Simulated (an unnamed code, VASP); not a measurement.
# WS2 in two plane-wave programs, part 2 of 3

Wanted: the spread between two codes on one cell, functional and k mesh. The cell is taken from a series of runs on this material, whose earlier steps may have relaxed, scaled, displaced or heated it; both programs get it as it stands.

VASP 6.6.1 and the unnamed code.

So far: The starting structure; VASP: zone-centre phonons, PBEsol, pair 1.

### 3. The unnamed code: zone-centre phonons, PBEsol, pair 1

Level of this step: the unnamed code beside VASP: Kohn-Sham DFT, plane waves, PBEsol (unnamed code).

The unnamed code runs on its PAW soft_1 files.

The same cell, functional and mesh now go to the unnamed code, which takes its cutoff from its data sets.

input.yaml

```yaml
crystal:
  lattice:
    - [3.1458467052, 0.0, 0.0]
    - [-1.5729233526, 2.6426516682, 0.0]
    - [0.0, 0.0, 30.0]
  atoms:
    - { symbol: W, position: [0.3319844028, 0.6639688057, 0.3333333333] }
    - { symbol: S, position: [0.6673411319, 0.3346822639, 0.3861432848] }
    - { symbol: S, position: [0.6673411319, 0.3346822639, 0.2805233819] }
  periodic: [true, true, false]
kpoints:
  mp_grid: { grid: [12, 12, 1] }
hamiltonian:
  xc: pbesol
  pseudopotentials: { kind: paw, paw: { folder: soft_1 }, xc_functional: pbe }
scf:
  occupations: { method: fixed }
output:
  eigenvalues: true
phonons:
  method: dfpt
```

The run is started by

```
$ dft run input.yaml --threads 4 --pin off --max-ram 16384MiB --backend cpu --events-out ev --progress --plain --runs-dir out
```

Numbers of over 12 decimals in the logs are rounded to 6 here.

The log of the run:

```text
zone centre: on kpoints.mp_grid the ground state, and the responses unless they are solved on pairs of k-points, stand on 43 of the mesh's 144 k-points, reduced under 2 symmetry operations, with k and −k counted as one. Each operation leaves every solved displacement unchanged or reverses it
Engine: dft, aarch64-unknown-linux-gnu
Pseudopotentials: kind: paw
Pseudopotential: W, paw, valence charge 14, recommended cutoff 420 eV (normal), soft_1/W.paw
Pseudopotential: S, paw, valence charge 6, recommended cutoff 420 eV (normal), soft_1/S.paw
Functional definition: PBEsol
  exchange = pbesol_x
  correlation = pbesol_c
Crystal: 3 atoms, lattice volume = 249.401 Å³
Basis set: ecut = 420 eV, 4841 PW (Γ), exchange–correlation on 48×48×432 points (8 copies of the dense FFT grid, shifted against one another)
Bands: 17, of which v1, the nominal top of the filled ones, is band 13 counted from 1 (12 counted from 0)
Symmetry: 4 space group operations
k-points: 43 of 144 (irreducible under 2 space group operations, time reversal used)
Non-local potential: W, projectors of the file, l = 0: 3, l = 1: 2, l = 2: 2, l = 3: 1
Non-local potential: S, projectors of the file, l = 0: 2, l = 1: 2, l = 2: 1
PAW form: soft (Blöchl's): semilocal exchange-correlation on the pseudo side does not see the compensation charge
PAW frozen core: W, regenerated for the run's functional, and the local potential with it (the file was generated under x = pbe(κ = 0.804, μ = 0.219515), c = pbe(β = 0.066725))
PAW frozen core: S, regenerated for the run's functional, and the local potential with it (the file was generated under x = pbe(κ = 0.804, μ = 0.219515), c = pbe(β = 0.066725))
PAW one-centre angular grid: W, 590 points (default); XC on 64 Gauss nodes
PAW one-centre angular grid: S, 110 points (default); XC on 64 Gauss nodes
Initial density: superposition of atomic densities (neutral atoms: chi_scale 0, normalization atom)
Initial wavefunctions: pseudopotential atomic-orbital guess
Functional: x = pbesol(κ = 0.804, μ = 0.123457), c = pbesol(β = 0.046)
SCF iter   1: F=—  HF=-12030.483895 eV  |F-HF|=—  |Δ(HF+E_count)|=         —  Δρ=2.04e-2  dr2=1.32e0  ethr=3.10e-3  ⟨swp⟩=7.4  Hψ=5374  notcnv=0  defer=69
preconditioner: auto → none  [insulator: Δε(μ)=2.063 eV  Ē_g=9.232 eV  n_scr=16 (ndim 8)  ℏωp=10.0 eV  f_vac=0.758  ε∞_Penn≈2.2]
SCF iter   2: F=—  HF=-12030.075368 eV  |F-HF|=—  |Δ(HF+E_count)|=   4.09e-1  Δρ=8.42e-3  dr2=2.17e-1  ethr=3.10e-3  ⟨swp⟩=4.6  Hψ=2407  notcnv=0  defer=77
SCF iter   3: F=—  HF=-12030.092205 eV  |F-HF|=—  |Δ(HF+E_count)|=   1.68e-2  Δρ=6.97e-3  dr2=3.84e-1  ethr=8.35e-4  ⟨swp⟩=5.1  Hψ=1869  notcnv=0  defer=81
SCF iter   4: F=—  HF=-12030.034417 eV  |F-HF|=—  |Δ(HF+E_count)|=   5.78e-2  Δρ=3.44e-3  dr2=2.51e-2  ethr=8.35e-4  ⟨swp⟩=4.1  Hψ=1641  notcnv=0  defer=83
SCF iter   5: F=—  HF=-12030.030330 eV  |F-HF|=—  |Δ(HF+E_count)|=   4.09e-3  Δρ=5.75e-4  dr2=1.17e-3  ethr=9.65e-5  ⟨swp⟩=3.5  Hψ=1486  notcnv=0  defer=86
SCF iter   6: F=—  HF=-12030.030234 eV  |F-HF|=—  |Δ(HF+E_count)|=   9.62e-5  Δρ=1.14e-4  dr2=2.23e-5  ethr=4.49e-6  ⟨swp⟩=3.9  Hψ=1918  notcnv=0  defer=86
SCF iter   7: F=—  HF=-12030.030235 eV  |F-HF|=—  |Δ(HF+E_count)|=   7.43e-7  Δρ=2.62e-5  dr2=1.09e-6  ethr=8.58e-8  ⟨swp⟩=3.5  Hψ=1596  notcnv=0  defer=86
SCF iter   8: F=—  HF=-12030.030224 eV  |F-HF|=—  |Δ(HF+E_count)|=   1.07e-5  Δρ=7.58e-6  dr2=1.53e-7  ethr=4.18e-9  ⟨swp⟩=3.7  Hψ=1706  notcnv=0  defer=86
SCF iter   9: F=—  HF=-12030.030224 eV  |F-HF|=—  |Δ(HF+E_count)|=   2.77e-8  Δρ=1.82e-6  dr2=6.51e-9  ethr=5.87e-10  ⟨swp⟩=3.5  Hψ=1406  notcnv=0  defer=86
SCF iter  10: F=—  HF=-12030.030224 eV  |F-HF|=—  |Δ(HF+E_count)|=  3.00e-10  Δρ=3.59e-7  dr2=2.63e-10  ethr=2.51e-11  ⟨swp⟩=3.5  Hψ=1759  notcnv=0  defer=86
SCF iter  11: F=-12030.030224 eV  HF=-12030.030224 eV  |F-HF|=5.46e-12  |Δ(HF+E_count)|=  6.73e-11  Δρ=4.36e-8  dr2=3.43e-12  ethr=1.00e-12  ⟨swp⟩=23.0  Hψ=9424  notcnv=0
SCF 1 converged in 11 iterations: F = -12030.030224 eV  dr2 = 3.43e-12
  greatest PAW one-centre occupation: 0.999 electrons in one spin orbital (limit 2), on the W atom at site 0 (counted from 0), in its partial waves of l = 0
DFPT response loops at Γ: preconditioner auto → none (the input reference at scf.mixing.eps_inf says where Resta's filter doesn't serve); β = 0.50; Broyden in place of MSR1
SCF converged after 11 iterations
Free energy (F): -12030.030224 eV
Harris-Foulkes:  -12030.030224 eV  (|F-HF|=5.46e-12)
Internal energy: -12030.030224 eV  (E = F + TS)
E sigma→0 (E₀):  -12030.030224 eV
Fermi energy:    -5.669060 eV
--- Per-component energies (eV) ---
  E_band       = -622.208071
  E_kinetic    = 636.794599
  E_local      = -46092.717721  (includes V_loc(G=0)·N_el)
  E_nonlocal   = 46.919505
  E_hartree    = 22684.392944
  E_xc         = -443.453425
  E_vxc        = -398.271366  (∫ρ·V_xc dr)
  E_paw        = -9635.845226  (= ΣΔE_a)
  E_vpaw       = -183.719034  (= ΣTr[D̂ρ^β])
  E_aug_tail   = 0.000153  (compensation charges beyond the density's cutoff)
  E_ewald      = 20773.533190
  E_core_change = 0.345757  (= ΣΔE_core)
  E_smearing   = -0.000000  (= −TS)
  E_closure    = -0.000000  (closes the sum)
  Σ components = -12030.030224   (vs F -12030.030224, Δ=0.00e0)
--- Band table (eV; the first three rows and the last of 43) ---
  k-point 0: bands = [... 9 lower, -8.0570, -7.2245, -6.9837, -6.0180, -2.6526, -2.6090, -2.4684, -2.2798]
  k-point 1: bands = [... 9 lower, -8.3504, -7.4434, -6.9137, -6.0347, -2.7321, -2.6384, -2.6308, -2.4090]
  k-point 2: bands = [... 9 lower, -8.1284, -7.9432, -7.0334, -6.1917, -3.2238, -2.9823, -2.6992, -1.8753]
  k-point 42: bands = [... 9 lower, -9.3692, -9.1867, -7.7268, -6.1792, -3.1809, -2.2519, -2.2226, -0.2241]
--- Phonons (Γ-DFPT): 6 representative perturbations + reference, on 43 of 144 k-points (Σ response iterations 24) ---
  k mesh reduced under 2 symmetry operations, with k and −k counted as one. Each operation leaves every solved displacement unchanged or reverses it
  ASR residual: 6.871e-5 → 0.000e0 eV/Å²; symmetrization residual: 8.415e-6 eV/Å²
  ASR residual per site (eV/Å²): 6.87e-5 1.66e-5 1.66e-5
  Γ frequencies (cm⁻¹): 0.00 0.00 0.00 296.05 300.26 356.86 363.53 419.03 444.66
  non-analytic LO–TO correction: not included (Born effective charges unavailable; polar crystals: no LO–TO splitting at Γ)
```

The job ended after 35 s (4 threads of Arm Neoverse V2, shared host; peak memory 1 GiB).

### 4. Side by side

Known differences besides the potentials themselves: fixed occupations in the unnamed code, narrow Gaussian smearing in VASP; the unnamed code cuts the interaction across the vacuum, VASP repeats the sheet with a dipole correction (LDIPOL); the data sets hold 26 valence electrons in the unnamed code (on its PAW soft_1 files) and 18 in VASP; the cutoff is 420 eV in the unnamed code and 600 eV in VASP; the unnamed code makes its cores anew for this functional, VASP keeps those of its PBE data sets. Total energies have different zeros and are not compared.

The two programs side by side:

| quantity | unnamed code | VASP | difference |
| --- | --- | --- | --- |
| frequency 9 of the sorted lists (cm⁻¹) | 444.7 | 476.4 | -31.7 |

That frequency is where the two lists differ most. Here are all the zone-centre modes by rising frequency (cm⁻¹; imaginary ones negative). Three are rigid translations and should lie at zero:

| program | modes |
| --- | --- |
| unnamed code | 0.0, 0.0, 0.0, 296.1, 300.3, 356.9, 363.5, 419.0, 444.7 |
| VASP | -29.5, -0.1, 0.0, 298.2, 302.5, 359.2, 365.9, 424.4, 476.4 |

Not compared: the zone-centre modes one by one (VASP has an acoustic mode far from zero). Where the cell holds vacuum, a pressure given here is an average over it and none of the material.

### 5. VASP: zone-centre phonons, PBEsol, pair 2

Second derivatives magnify differences that forces hide, and they need a tight electronic threshold.

INCAR

```
SYSTEM = WS2
PREC = Accurate
ENCUT = 600
EDIFF = 1E-08
NELM = 120
ISMEAR = 0
SIGMA = 0.01
LREAL = .FALSE.
ALGO = Normal
GGA = PS
NBANDS = 15
LASPH = .TRUE.
LORBIT = 11
LWAVE = .FALSE.
LCHARG = .FALSE.
ISIF = 2
LDIPOL = .TRUE.
IDIPOL = 3
DIPOL = 0.5 0.5 0.333
LVHAR = .TRUE.
IBRION = 8
GGA_COMPAT = .FALSE.
EFERMI = MIDGAP
NELMDL = -8
KPAR = 2
```

POSCAR

```
WS2
1.0
    3.1143882381      0.0000000000      0.0000000000
   -1.5571941191      2.6971393314      0.0000000000
    0.0000000000      0.0000000000     30.0000000000
W S
1 2
Direct
    0.3333333333      0.6666666667      0.3333333333
    0.6666666667      0.3333333333      0.3859508150
    0.6666666667      0.3333333333      0.2807158516
```

KPOINTS

```
Automatic mesh
0
Gamma
12 12 1
0 0 0
```

PAW data sets: W and S (PBE family, release 64).

The run is started by

```
$ mpirun -np 2 vasp_std
```

The log of the run:

```text
[banner, memory and clock lines left out]
running    2 mpi-ranks, on    1 nodes
[...]
[... a notice as in an earlier step ...]

 LDA part: xc-table for (Slater+PW92), standard interpolation
 POSCAR, INCAR and KPOINTS ok, starting setup
[...]
entering main loop
       N       E                     dE             d eps       ncg     rms          rms(c)
DAV:   1     0.145817990686E+03    0.14582E+03   -0.61907E+03   570   0.951E+02
DAV:   2    -0.794525045429E+01   -0.15376E+03   -0.14127E+03  1010   0.169E+02
DAV:   3    -0.262236278938E+02   -0.18278E+02   -0.18131E+02   808   0.738E+01
DAV:   4    -0.266064920017E+02   -0.38286E+00   -0.38049E+00   732   0.132E+01
[...]
DAV:  28    -0.253017882854E+02   -0.40746E-07    0.58168E-10   621   0.681E-05    0.326E-05
DAV:  29    -0.253017883130E+02   -0.27558E-07    0.59060E-10   488   0.458E-05    0.302E-05
DAV:  30    -0.253017883186E+02   -0.56336E-08    0.74595E-10   607   0.231E-05
   1 F= -.25301788E+02 E0= -.25301788E+02  d E =0.000000E+00
[...]
RMM:  10    -0.915163173647E-01    0.58320E-07   -0.39020E-08  4254   0.104E-04    0.569E-06
RMM:  11    -0.915163399076E-01   -0.22543E-07    0.18333E-10  4411   0.866E-05    0.307E-06
RMM:  12    -0.915163404462E-01   -0.53859E-09    0.14147E-08  4193   0.831E-05    0.716E-07
 first order change of Fermi-energy   0.77296E-04
 force on displaced ion       2 direction 1 : -11.003   0.000   0.000
 Linear response progress:
  Degree of freedom:   4/  4
       N       E                     dE             d eps       ncg     rms          rms(c)
RMM:   1    -0.207602298897E+00   -0.20760E+00   -0.19984E-01  1626   0.257E+00
RMM:   2    -0.156222439088E+00    0.51380E-01   -0.20768E-02   972   0.859E-01    0.417E-01
RMM:   3    -0.150946266076E+00    0.52762E-02   -0.15091E-02  1030   0.464E-01    0.312E-01
RMM:   4    -0.150029549523E+00    0.91672E-03   -0.12066E-03   941   0.175E-01    0.182E-01
[...]
RMM:  23    -0.150770225792E+00   -0.96285E-07   -0.23039E-07   955   0.604E-05    0.859E-07
RMM:  24    -0.150770248386E+00   -0.22595E-07   -0.23618E-07   781   0.592E-05    0.453E-07
RMM:  25    -0.150770273830E+00   -0.25444E-07   -0.21698E-07   886   0.596E-05    0.876E-08
 first order change of Fermi-energy  -0.10672E+00
 force on displaced ion       2 direction 3 :   0.000   0.000 -21.047
 Linear response finished
```

Hardware: 2 MPI ranks of AMD EPYC 9R45 (Zen 5), shared host.

Parts of OUTCAR (step 5):

```text
  Total        0.8848060      0.8848060     -0.0570375     -0.0000000      0.0000000      0.0000000
  in kB        5.6255015      5.6255015     -0.3626381     -0.0000000      0.0000000      0.0000000
  external PRESSURE =       3.6294550 kB  Pullay stress =       0.0000000 kB

 POSITION                                       TOTAL-FORCE (eV/Angst)
 -----------------------------------------------------------------------------------
     -0.00000      1.79809     10.00000        -0.000000      0.000000     -0.000000
      1.55719      0.89905     11.57852         0.000000     -0.000000     -0.015498
      1.55719      0.89905      8.42148        -0.000000     -0.000000      0.015498
 -----------------------------------------------------------------------------------
    total drift:                               -0.000000      0.000000      0.000002

[... 2 further parts left out ...]
```

### 6. The unnamed code: zone-centre phonons, PBEsol, pair 2

The same cell, functional and mesh now go to the unnamed code, which takes its cutoff from its data sets.

The cell is taken from a series of runs on this material, whose earlier steps may have relaxed, scaled, displaced or heated it; both programs get it as it stands.

input.yaml, the sections that differ from step 3:

```yaml
crystal:
  lattice:
    - [3.1143882381, 0.0, 0.0]
    - [-1.5571941191, 2.6971393314, 0.0]
    - [0.0, 0.0, 30.0]
  atoms:
    - { symbol: W, position: [0.3333333333, 0.6666666667, 0.3333333333] }
    - { symbol: S, position: [0.6666666667, 0.3333333333, 0.385950815] }
    - { symbol: S, position: [0.6666666667, 0.3333333333, 0.2807158516] }
  periodic: [true, true, false]
# kpoints, hamiltonian, scf, output, phonons: as in step 3
```

The run is started by

```
$ dft run input.yaml --threads 4 --pin off --max-ram 16384MiB --backend cpu --events-out ev --progress --plain --runs-dir out
```

The log of the run:

```text
[...]
Crystal: 3 atoms, lattice volume = 251.998 Å³
Basis set: ecut = 420 eV, 4901 PW (Γ), exchange–correlation on 48×48×432 points (8 copies of the dense FFT grid, shifted against one another)
Bands: 17, of which v1, the nominal top of the filled ones, is band 13 counted from 1 (12 counted from 0)
Symmetry: 12 space group operations
k-points: 43 of 144 (irreducible under 2 space group operations, time reversal used)
[...]
k-point 2: bands = [... 9 lower, -8.0180, -7.8317, -7.1124, -6.2110, -3.3407, -2.8431, -2.7466, -1.8881]
  k-point 42: bands = [... 9 lower, -9.3951, -9.1094, -7.6799, -6.3041, -3.1985, -2.2931, -2.0639, -0.3433]
[...]
ASR residual: 1.315e-4 → 0.000e0 eV/Å²; symmetrization residual: 1.322e-5 eV/Å²
  ASR residual per site (eV/Å²): 1.32e-4 6.40e-5 6.40e-5
  Γ frequencies (cm⁻¹): 0.00 0.00 0.00 297.47 297.47 359.06 359.06 417.84 442.44
[...]
[key lines of the parts left out:]
SCF converged after 11 iterations
Free energy (F): -12030.059823 eV
Fermi energy:    -5.694825 eV
```

Run time: 31 s. Hardware: 4 threads of Arm Neoverse V2, shared host; peak memory 1 GiB.

### 7. Differences

What differs besides the data sets and the points named for the pairs above, as far as they apply: the data sets hold 26 valence electrons in the unnamed code (on its PAW soft_1 files) and 18 in VASP. Total energies have different zeros and are not compared.

Compared:

| quantity | unnamed code | VASP | difference |
| --- | --- | --- | --- |
| frequency 9 of the sorted lists (cm⁻¹) | 442.4 | 473.9 | -31.5 |

That frequency is where the two lists differ most. Here are all the zone-centre modes by rising frequency (cm⁻¹; imaginary ones negative). Three are rigid translations and should lie at zero:

| program | modes |
| --- | --- |
| unnamed code | 0.0, 0.0, 0.0, 297.5, 297.5, 359.1, 359.1, 417.8, 442.4 |
| VASP | -29.3, 0.0, 0.0, 299.7, 299.7, 361.4, 361.4, 423.0, 473.9 |

Not compared: the zone-centre modes one by one (VASP has an acoustic mode far from zero). Where the cell holds vacuum, a pressure given here is an average over it and none of the material.

### Rerun: the dipole correction in a response run

The input of VASP's phonon run in step 5 combines linear response (IBRION = 8) with the dipole correction (LDIPOL). VASP doesn't warn of that, but in this version the combination can spoil the modes that move atoms along the normal. The modes show it: a free slab can be moved in any direction at no cost, so three of them must be zero, yet only two lie within 10 cm⁻¹ of zero.

The rerun leaves the dipole correction out. Changes to INCAR:

```diff
-LDIPOL = .TRUE.
-IDIPOL = 3
-DIPOL = 0.5 0.5 0.333
-LVHAR = .TRUE.
-KPAR = 2
+KPAR = 4
```

KPAR shares the k points among the ranks. The runs of the test:

| run | LDIPOL |
| --- | --- |
| first run | on |
| rerun | off |
| finite displacements | on |

The modes in cm⁻¹, with imaginary ones negative and each column sorted, so that a row need not be the same vibration throughout:

| no. | first run | rerun | finite displacements | unnamed code, unchanged |
| --- | --- | --- | --- | --- |
| 1 | -29.3 | 0.0 | 0.0 | 0.0 |
| 2 | 0.0 | 0.0 | 0.0 | 0.0 |
| 3 | 0.0 | 0.0 | 0.0 | 0.0 |
| 4 | 299.7 | 299.7 | 299.6 | 297.5 |
| 5 | 299.7 | 299.7 | 299.6 | 297.5 |
| 6 | 361.4 | 361.4 | 361.4 | 359.1 |
| 7 | 361.4 | 361.4 | 361.4 | 359.1 |
| 8 | 423.0 | 422.4 | 422.5 | 417.8 |
| 9 | 473.9 | 444.8 | 444.8 | 442.4 |

Finite displacements (IBRION = 6) are an independent check, and do work with the dipole correction. Row by row, the rerun and that check differ by at most 0.1 cm⁻¹. The first run was on 2 MPI ranks of AMD EPYC 9R45 (Zen 5), shared host. The new runs used another build of VASP 6.6.1, on 4 MPI ranks of AMD EPYC (Zen 4) in a virtual machine, shared host.

Other runs of this study shared this setting, and were rerun too (modes are numbered from the lowest):

| run | quantity | first | rerun |
| --- | --- | --- | --- |
| PBEsol phonon run, first cell vector 3.146 Å | mode 1 (cm⁻¹) | -29.5 | 0.0 |
|  | mode 9 (cm⁻¹) | 476.4 | 447.2 |

Row by row, the first run and the rerun differ most at no. 1 (-29.3 against 0.0 cm⁻¹) and no. 9 (473.9 against 444.8 cm⁻¹). Row by row, the rerun and the unnamed code differ by at most 4.6 cm⁻¹. These values supersede the first ones. Other numbers and conclusions above still rest on the first settings, and may be off too.

(Part 2 of 3 ends here.)

[Lines on the potential files, build, host, timing and source positions are cut from VASP's logs without a mark.]

[Logs are printed without paths, hosts, clocks, repeated set-up lines and the standing remarks that a program may print on its own settings, such as how far it seeks lower states.]

[Hosts, paths, dates, database ids (printed as entryN), source tags and the programs' standing remarks are cut or masked in the printed files.]

[VASP runs that did not converge can be left out without a line of their own.]
